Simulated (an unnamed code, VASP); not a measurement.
# MgCdSeS in two plane-wave programs, part 2 of 2 (continued)

One calculation is typed for both programs; each brings its own data sets and cutoff. How far apart do they land? The cell is invented: As first built, before any earlier steps moved the atoms: it takes the ZnCdSeS structure with some of its atoms replaced by other elements, volume scaled by an estimate. It may not be a known or stable phase. The cell comes out of the VASP series on this material, whose earlier steps may have relaxed, scaled or displaced it; both programs get it as it stands.

VASP 6.6.1 and the unnamed code.

So far. Step 2 (unnamed code: single point, PBE with D3(BJ)): The run ends at a pressure of 0.06 GPa, with forces up to 0.045 eV/Å. Step 3 (VASP: single point, PBE with D3(BJ)): The run ends at a pressure of -0.01 GPa, with forces up to 0.0096 eV/Å.

### 7. The unnamed code: band structure, PBE with D3(BJ), spin-orbit coupling

The same cell, functional, mesh and smearing now go to the unnamed code, which takes its cutoff from its data sets.

The cell comes out of the VASP series on this material, whose earlier steps may have relaxed, scaled or displaced it; both programs get it as it stands.

Contents of input.yaml:

```yaml
crystal:
  lattice:
    - [4.1477180915, -3.5e-09, 0.0]
    - [-2.0738595516, 3.5920294095, 0.0]
    - [0.0, 0.0, 6.7863525304]
  atoms:
    - { symbol: Cd, position: [0.0, 0.0, 0.5157483855] }
    - { symbol: Se, position: [0.33333333, 0.66666667, 0.3624382654] }
    - { symbol: S, position: [0.0, 0.0, 0.8895062893] }
    - { symbol: Mg, position: [0.33333333, 0.66666667, 0.9843070599] }
hamiltonian:
  xc: pbe
  pseudopotentials: { kind: paw_fr }
  dispersion: d3bj
magnetization:
  noncollinear: true
  spin_orbit: true
kpoints:
  mp_grid: { grid: [5, 5, 3] }
  band_path:
    path:
      - [0.0, 0.0, 0.0]
      - [0.13333, 0.0, 0.0]
      - [0.3, 0.0, 0.0]
      - [0.46667, 0.0, 0.0]
      - [0.46667, 0.06667, 0.0]
      - [0.41111, 0.17778, 0.0]
      - [0.35556, 0.28889, 0.0]
      - [0.28889, 0.28889, 0.0]
      - [0.17778, 0.17778, 0.0]
      - [0.06667, 0.06667, 0.0]
      - [0.0, 0.0, 0.03333]
      - [0.0, 0.0, 0.2]
      - [0.0, 0.0, 0.36667]
      - [0.0, 0.0, 0.5]
      - [0.16667, 0.0, 0.5]
      - [0.3, 0.0, 0.5]
      - [0.46667, 0.0, 0.5]
      - [0.46667, 0.06667, 0.5]
      - [0.41111, 0.17778, 0.5]
      - [0.35556, 0.28889, 0.5]
      - [0.28889, 0.28889, 0.5]
      - [0.17778, 0.17778, 0.5]
      - [0.06667, 0.06667, 0.5]
      - [0.5, 0.0, 0.46667]
      - [0.5, 0.0, 0.3]
      - [0.5, 0.0, 0.13333]
      - [0.33333, 0.33333, 0.0]
      - [0.33333, 0.33333, 0.16667]
      - [0.33333, 0.33333, 0.33333]
      - [0.33333, 0.33333, 0.5]
    npoints: 1
scf:
  occupations: { method: fermi_dirac, width: 0.05 }
  n_extra_bands: 16
output:
  forces: true
  stress: true
  eigenvalues: true
  write_density: true
  write_potential: true
  elf: true
  volumetric_format: npy
```

Launch:

```
$ dft run input.yaml --threads 2 --pin off --max-ram 4608MiB --backend cpu --events-out ev --progress --plain --runs-dir out
```

What it wrote:

```text
[...]
non-collinear run that drives no moment, with spin-orbit: no starting moment large enough to seed its density (crystal.atoms[].spin), no starting occupations that ask for one, no magnetisation constraint and no magnetic field, so the semilocal B_xc is pinned to zero
Crystal: 4 atoms, lattice volume = 101.108 Å³
[...]
k-point 0: bands = [... 48 lower, 6.0368, 6.0368, 6.2433, 6.2433, 7.5850, 7.5850, 9.2992, 9.2992, ... 12 higher]
  k-point 1: bands = [... 48 lower, 5.9457, 5.9457, 6.1839, 6.1865, 8.7137, 8.7137, 9.4564, 9.4564, ... 12 higher]
  k-point 2: bands = [... 48 lower, 5.3573, 5.4371, 5.8323, 5.8361, 8.8940, 8.9292, 10.1620, 10.1872, ... 12 higher]
  k-point 11: bands = [... 48 lower, 4.4343, 4.4606, 4.7669, 4.8041, 9.7062, 9.7422, 10.6839, 10.7198, ... 12 higher]
[key lines of the parts left out:]
SCF converged after 9 iterations
Magnetization: |M| = 0.0000 μB,  M = (+0.0000, +0.0000, +0.0000) μB
Free energy (F): -16557.403874 eV
Fermi energy:    6.926687 eV
P = ⅓ Tr σ = 0.0596 GPa (0.596 kbar)
```

The job ended after 29 s (2 threads of Arm Neoverse V1, shared host; peak memory 0.71 GiB; 57 s of CPU time).

### 8. Differences

What differs besides the data sets and the points named for the pairs above, as far as they apply: spin-orbit coupling enters by fully relativistic files in the unnamed code and inside the spheres in VASP; the data sets hold 52 valence electrons in the unnamed code (fully relativistic PAW (standard-fr) files) and 26 in VASP. Total energies have different zeros and are not compared.

Both answers:

```
                     quantity  unnamed  VASP  difference
               pressure (GPa)    0.06  -0.01       +0.07
gap over the path points (eV)   1.342  1.338      +0.004
```

Levels at points of the path, from each program's valence-band top (eV; 8 filled, then empty):

```
k (reciprocal lattice)                                                                        unnamed                                                                           VASP
     0.000 0.000 0.000    -1.73 -1.73 -0.72 -0.72 -0.21 -0.21 0.00 0.00 1.34 1.34 3.06 3.06 6.02 6.02    -1.74 -1.74 -0.72 -0.72 -0.20 -0.20 0.00 0.00 1.34 1.34 3.04 3.04 6.02 6.02
     0.133 0.000 0.000  -1.86 -1.86 -1.21 -1.10 -0.76 -0.61 -0.25 -0.25 2.13 2.16 3.61 3.64 5.61 5.62  -1.87 -1.87 -1.21 -1.11 -0.76 -0.62 -0.25 -0.25 2.12 2.16 3.60 3.63 5.61 5.62
     0.300 0.000 0.000  -2.61 -2.60 -2.15 -2.14 -1.19 -1.15 -0.67 -0.66 3.26 3.29 3.80 3.81 5.07 5.08  -2.62 -2.60 -2.16 -2.15 -1.20 -1.16 -0.67 -0.66 3.25 3.29 3.79 3.80 5.07 5.08
     0.467 0.000 0.000  -2.98 -2.95 -2.33 -2.33 -1.76 -1.75 -0.91 -0.91 3.40 3.40 3.66 3.67 4.51 4.51  -2.98 -2.96 -2.34 -2.34 -1.76 -1.76 -0.92 -0.91 3.38 3.39 3.66 3.66 4.51 4.51
     0.467 0.067 0.000  -2.94 -2.92 -2.42 -2.41 -1.80 -1.79 -1.04 -1.02 3.54 3.55 3.80 3.81 4.45 4.48  -2.95 -2.93 -2.43 -2.42 -1.81 -1.80 -1.05 -1.03 3.53 3.54 3.79 3.80 4.45 4.47
     0.411 0.178 0.000  -2.98 -2.93 -2.67 -2.63 -1.91 -1.86 -1.54 -1.49 3.92 3.96 4.37 4.44 4.64 4.65  -2.99 -2.94 -2.68 -2.64 -1.91 -1.87 -1.55 -1.50 3.91 3.96 4.37 4.43 4.64 4.64
     0.356 0.289 0.000  -3.34 -3.31 -2.51 -2.48 -2.08 -2.02 -1.91 -1.86 3.76 3.82 4.79 4.90 5.39 5.42  -3.35 -3.33 -2.52 -2.50 -2.09 -2.02 -1.92 -1.87 3.76 3.81 4.79 4.90 5.38 5.42
     0.289 0.289 0.000  -3.16 -3.15 -2.62 -2.59 -2.00 -1.94 -1.79 -1.75 3.84 3.89 4.71 4.81 5.34 5.37  -3.17 -3.16 -2.63 -2.60 -2.00 -1.95 -1.80 -1.76 3.83 3.89 4.71 4.81 5.33 5.36
     0.178 0.178 0.000  -2.72 -2.69 -2.25 -2.21 -1.25 -1.23 -0.93 -0.92 3.56 3.60 4.63 4.67 5.00 5.03  -2.73 -2.70 -2.26 -2.22 -1.25 -1.23 -0.94 -0.92 3.56 3.60 4.62 4.66 4.99 5.03
     0.067 0.067 0.000  -1.85 -1.85 -1.06 -0.93 -0.73 -0.55 -0.23 -0.21 1.98 2.01 3.51 3.53 5.67 5.71  -1.86 -1.86 -1.06 -0.93 -0.73 -0.55 -0.23 -0.21 1.98 2.01 3.50 3.52 5.67 5.71
```

At this near-relaxed geometry the largest component of a force difference is 47 meV/Å. Among the levels compared (up to four filled and three empty ones at each point), filled levels agree within 12 meV and empty ones within 14 meV. The unnamed code's pressure holds a Pulay correction of 0.02 GPa; VASP's holds none.

### 9. Looking for the cause

The difference is large enough to ask for its cause, so further runs change the set-up of one program at a time, as the table lists.

```
                                        run  r.m.s. force difference (meV/Å)
                                   as above                               18
   unnamed's larger PAW set (cutoff 760 eV)                               17
norm-conserving potentials (cutoff 1388 eV)                               16
```

Wall times of the further runs, in the table's order: the unnamed code 91 s and the unnamed code 2.4 min, on 2 threads of Arm Neoverse V1, shared host.

### 10. The unnamed code: dielectric response, PBE with D3(BJ)

The response to a field tests empty states and converges slowly with the mesh.

The cell comes out of the VASP series on this material, whose earlier steps may have relaxed, scaled or displaced it; both programs get it as it stands.

Contents of input.yaml:

```yaml
crystal:
  lattice:
    - [4.1477180915, -3.5e-09, 0.0]
    - [-2.0738595516, 3.5920294095, 0.0]
    - [0.0, 0.0, 6.7863525304]
  atoms:
    - { symbol: Cd, position: [0.0, 0.0, 0.5157483855] }
    - { symbol: Se, position: [0.33333333, 0.66666667, 0.3624382654] }
    - { symbol: S, position: [0.0, 0.0, 0.8895062893] }
    - { symbol: Mg, position: [0.33333333, 0.66666667, 0.9843070599] }
hamiltonian:
  xc: pbe
  pseudopotentials: { kind: paw }
  dispersion: d3bj
kpoints:
  mp_grid: { grid: [7, 7, 4] }
scf:
  occupations: { method: fixed }
dielectric:
  method: response
```

What it wrote:

```text
[...]
Crystal: 4 atoms, lattice volume = 101.108 Å³
Basis set: ecut = 420 eV, 1973 PW (Γ), exchange–correlation on 60×60×96 points (8 copies of the dense FFT grid, shifted against one another)
Bands: 32, of which v1, the nominal top of the filled ones, is band 26 counted from 1 (25 counted from 0)
Symmetry: 6 space group operations
[...]
-0.00000   -2.03206   -0.00000
[...]
site 2:
[...]
-0.00000   -0.00000   -2.17367
    site 3:
         1.84357    0.00000    0.00000
         0.00000    1.84357    0.00000
         0.00000    0.00000    2.24177
  Z* charge neutrality: 4.112e-3 e pre-enforcement
  solved inside a basis spanned on kpoints, on 10×10×6 k-points, its susceptibility summed on 14×14×8: ε∞ is read to err by 1.9e-2, Z* by 2.3e-2 e (field_mesh: kpoints solves on kpoints); Z* is corrected for what the basis lacks
[key lines of the parts left out:]
SCF converged after 10 iterations
Free energy (F): -16554.511800 eV
Fermi energy:    6.119363 eV
```

Wall time 2.7 min (2 threads); peak memory 1.5 GiB; 5.3 min of CPU time.

### 11. VASP: dielectric response, PBE with D3(BJ)

The same cell, functional and mesh now go to VASP, with its own data sets and cutoff.

Contents of INCAR:

```
SYSTEM = MgCdSeS
PREC = Accurate
ENCUT = 400
EDIFF = 1E-08
NELM = 100
ISMEAR = 0
SIGMA = 0.01
LREAL = .FALSE.
ALGO = Normal
GGA = PE
IVDW = 12
NBANDS = 19
LORBIT = 11
LWAVE = .FALSE.
LCHARG = .FALSE.
KPAR = 2
LEPSILON = .TRUE.
```

POSCAR is that of step 6.

Contents of KPOINTS:

```
Automatic mesh
0
Gamma
7 7 4
0 0 0
```

Launch:

```
$ mpirun -np 2 vasp_std
```

What it wrote:

```text
[... set-up lines as in an earlier step ...]
 entering main loop
       N       E                     dE             d eps       ncg     rms          rms(c)
DAV:   1     0.119251628287E+03    0.11925E+03   -0.98056E+03  1064   0.946E+02
DAV:   2    -0.756478207491E+01   -0.12682E+03   -0.12338E+03  1234   0.235E+02
DAV:   3    -0.146645006490E+02   -0.70997E+01   -0.70789E+01  1305   0.560E+01
DAV:   4    -0.147235703610E+02   -0.59070E-01   -0.59049E-01  1326   0.527E+00
[...]
DAV:  15    -0.137697966019E+02   -0.24597E-06   -0.56567E-07  1176   0.518E-03    0.103E-03
DAV:  16    -0.137697965885E+02    0.13476E-07   -0.28085E-08  1258   0.126E-03    0.656E-04
DAV:  17    -0.137697965856E+02    0.28876E-08   -0.15054E-08  1006   0.752E-04
   1 F= -.14951837E+02 E0= -.14951837E+02  d E =-.644991E-38
 Linear response reoptimize wavefunctions to high precision
DAV:   1    -0.137697965898E+02    0.11820E+01   -0.31285E-09  1118   0.452E-04
DAV:   2    -0.137697965898E+02   -0.73896E-10   -0.16793E-10   625   0.111E-04
 Linear response G [H, r] |phi>, progress :
  Direction:   1
[...]
RMM:  13    -0.143694397515E+01    0.25451E-06    0.16055E-06  2884   0.586E-05    0.100E-05
RMM:  14    -0.143694360915E+01    0.36599E-06    0.14374E-06  2172   0.412E-05    0.276E-06
 change of polarisation eV/A/(eV/A) component  2 :    -0.491     2.613    -0.000
 dielectric tensor                  component  2 :    -0.879     5.676    -0.000
 Linear response to external field, progress :
  Direction:   3
       N       E                     dE             d eps       ncg     rms          rms(c)
RMM:   1    -0.132992690861E+01   -0.13299E+01   -0.52250E+00  2025   0.388E+00
RMM:   2    -0.137697063563E+01   -0.47044E-01   -0.30382E-02  1854   0.744E-01    0.212E+00
RMM:   3    -0.126690388325E+01    0.11007E+00   -0.15425E-01  1773   0.153E+00    0.110E+00
RMM:   4    -0.130079935322E+01   -0.33895E-01   -0.82577E-02  1819   0.119E+00    0.369E-01
[...]
RMM:  12    -0.135514054739E+01   -0.20987E-05    0.15287E-07  1794   0.464E-04    0.785E-05
RMM:  13    -0.135513603470E+01    0.45127E-05    0.45089E-07  1548   0.110E-04    0.291E-05
RMM:  14    -0.135513463717E+01    0.13975E-05    0.14720E-08  1217   0.644E-05    0.562E-06
 change of polarisation eV/A/(eV/A) component  3 :    -0.109    -0.200     2.456
 dielectric tensor                  component  3 :    -0.195    -0.357     5.395
 Born effective charges drift removed
```

From OUTCAR (step 11):

```text
  Total       0.00628     0.00628    -0.03384    -0.00000    -0.00000     0.00000
  in kB       0.09946     0.09946    -0.53627    -0.00000    -0.00000     0.00000
  external pressure =       -0.11 kB  Pullay stress =        0.00 kB

 POSITION                                       TOTAL-FORCE (eV/Angst)
 -----------------------------------------------------------------------------------
      0.00000      0.00000      3.50005         0.000000     -0.000000      0.003544
     -0.00000      2.39469      2.45963         0.000000      0.000000     -0.000240
      0.00000      0.00000      6.03650        -0.000000      0.000000      0.005763
     -0.00000      2.39469      6.67985        -0.000000      0.000000     -0.009066
 -----------------------------------------------------------------------------------
    total drift:                                0.000014     -0.000001      0.000151

 Edisp (eV)   -1.18204

 Edisp (eV)   -1.18204

 MACROSCOPIC STATIC DIELECTRIC TENSOR (including local field effects in DFT)
 ------------------------------------------------------
           5.676366    -0.000001     0.000000
          -0.000001     5.676367    -0.000000
           0.000000     0.000000     5.395185
 ------------------------------------------------------

[... 1 part as in an earlier step ...]

[... 1 further part left out ...]
```

The dielectric response converges more slowly with the mesh than energies do, so tensor and charges may still move on a finer one.

### 12. Comparison

What differs besides the data sets and the points named for the pairs above, as far as they apply: VASP's response is taken on the typed mesh, the unnamed code refines its own for the field response alone. Total energies have different zeros and are not compared.

Compared:

```
                                     quantity  unnamed  VASP  difference
                                        ε∞ xx    5.46   5.68     -3.79 %
                                        ε∞ yy    5.46   5.68     -3.79 %
                                        ε∞ zz    5.37   5.40     -0.42 %
Born charge of Cd1 (mean of the diagonal) (e)    2.05   2.07       -0.02
Born charge of Se2 (mean of the diagonal) (e)   -2.02  -2.05       +0.03
 Born charge of S3 (mean of the diagonal) (e)   -2.00  -2.01        0.00
Born charge of Mg4 (mean of the diagonal) (e)    1.98   1.99       -0.01
```

### 13. Outcome

```
r.m.s. force difference (single point, PBE with D3(BJ))                        : 17 meV/Å
r.m.s. force difference (band structure, PBE with D3(BJ), spin-orbit coupling) : 18 meV/Å
difference in ε∞ xx (dielectric response, PBE with D3(BJ))                     : -3.8 %
```

**Reading.** The r.m.s. force difference is 18 meV/Å (band structure, PBE with D3(BJ), spin-orbit coupling), beyond the 12 meV/Å picked in this series as the mark of a large difference. For single point, PBE with D3(BJ): no further run halves the r.m.s. force difference; only the unnamed code's side was varied, and the unnamed code's runs with other potentials lie closer to each other than to VASP, which for this quantity points to VASP's side; this was not tested here. For band structure, PBE with D3(BJ), spin-orbit coupling: no further run halves the r.m.s. force difference; only the unnamed code's side was varied, and the unnamed code's runs with other potentials lie closer to each other than to VASP, which for this quantity points to VASP's side; this was not tested here. 3 further runs on this material are not shown. How closely two codes agree says nothing of how well the functional describes the real material.

### Correction: too coarse a k mesh for the dielectric tensor

The dielectric tensor of VASP's dielectric run in step 11 comes from a 7×7×4 mesh. It converges far more slowly with the k mesh than the energy does, because the transitions with the least energy weigh most and often lie in a small part of the zone. VASP doesn't warn of that, so only denser meshes can show it.

The rerun has a denser mesh.

KPOINTS:

```
Automatic mesh
0
Gamma
14 14 8
0 0 0
```

VASP rounds the bands to 24 for these ranks. The runs side by side:

| run | k mesh | ε∞ xx | Born charge xx of the first Se (e) |
| --- | --- | --- | --- |
| first run | 7×7×4 | 5.676 | -2.073 |
| the same again | 7×7×4 | 5.676 | -2.073 |
| test | 11×11×6 | 5.459 | -2.034 |
| rerun | 14×14×8 | 5.440 | -2.031 |

The last step of the series changes these results by at most 0.020 in ε∞ and 0.003 e, which is about how well the rerun is converged in this setting. The first run was on 2 MPI ranks of AMD EPYC 7R43 (Zen 3), shared host. The new runs used another build of VASP 6.6.1, on 16 MPI ranks of AMD EPYC (Zen 4) in a virtual machine, shared host.

ε∞ xx goes from 5.676 to 5.440 (-4.2 %). These values supersede the first ones. Other numbers and conclusions above still rest on the first settings, and may be off too.

Beside the unnamed code, whose run is unchanged and keeps its own mesh (differences are the unnamed code less VASP):

| quantity | unnamed code | VASP, first | VASP, rerun | difference, first | difference, rerun |
| --- | --- | --- | --- | --- | --- |
| ε∞ xx | 5.461 | 5.676 | 5.440 | -0.215 | +0.021 |
| ε∞ zz | 5.372 | 5.395 | 5.344 | -0.023 | +0.028 |
| mean Born charge of the first Cd (e) | 2.052 | 2.073 | 2.054 | -0.021 | -0.002 |
| mean Born charge of the first Se (e) | -2.024 | -2.052 | -2.024 | +0.028 | 0.000 |
| mean Born charge of the first S (e) | -2.004 | -2.006 | -2.008 | +0.002 | +0.004 |
| mean Born charge of the first Mg (e) | 1.976 | 1.985 | 1.979 | -0.009 | -0.002 |

The rerun lies closer to the unnamed code in some rows, and farther from it in others.

[Lines on the potential files, build, host, timing and source positions are cut from VASP's logs without a mark.]

[Logs are printed without paths, hosts, clocks, repeated set-up lines and the standing remarks that a program may print on its own settings, such as how far it seeks lower states.]

[Hosts, paths, dates, database ids (printed as entryN), source tags and the programs' standing remarks are cut or masked in the printed files.]
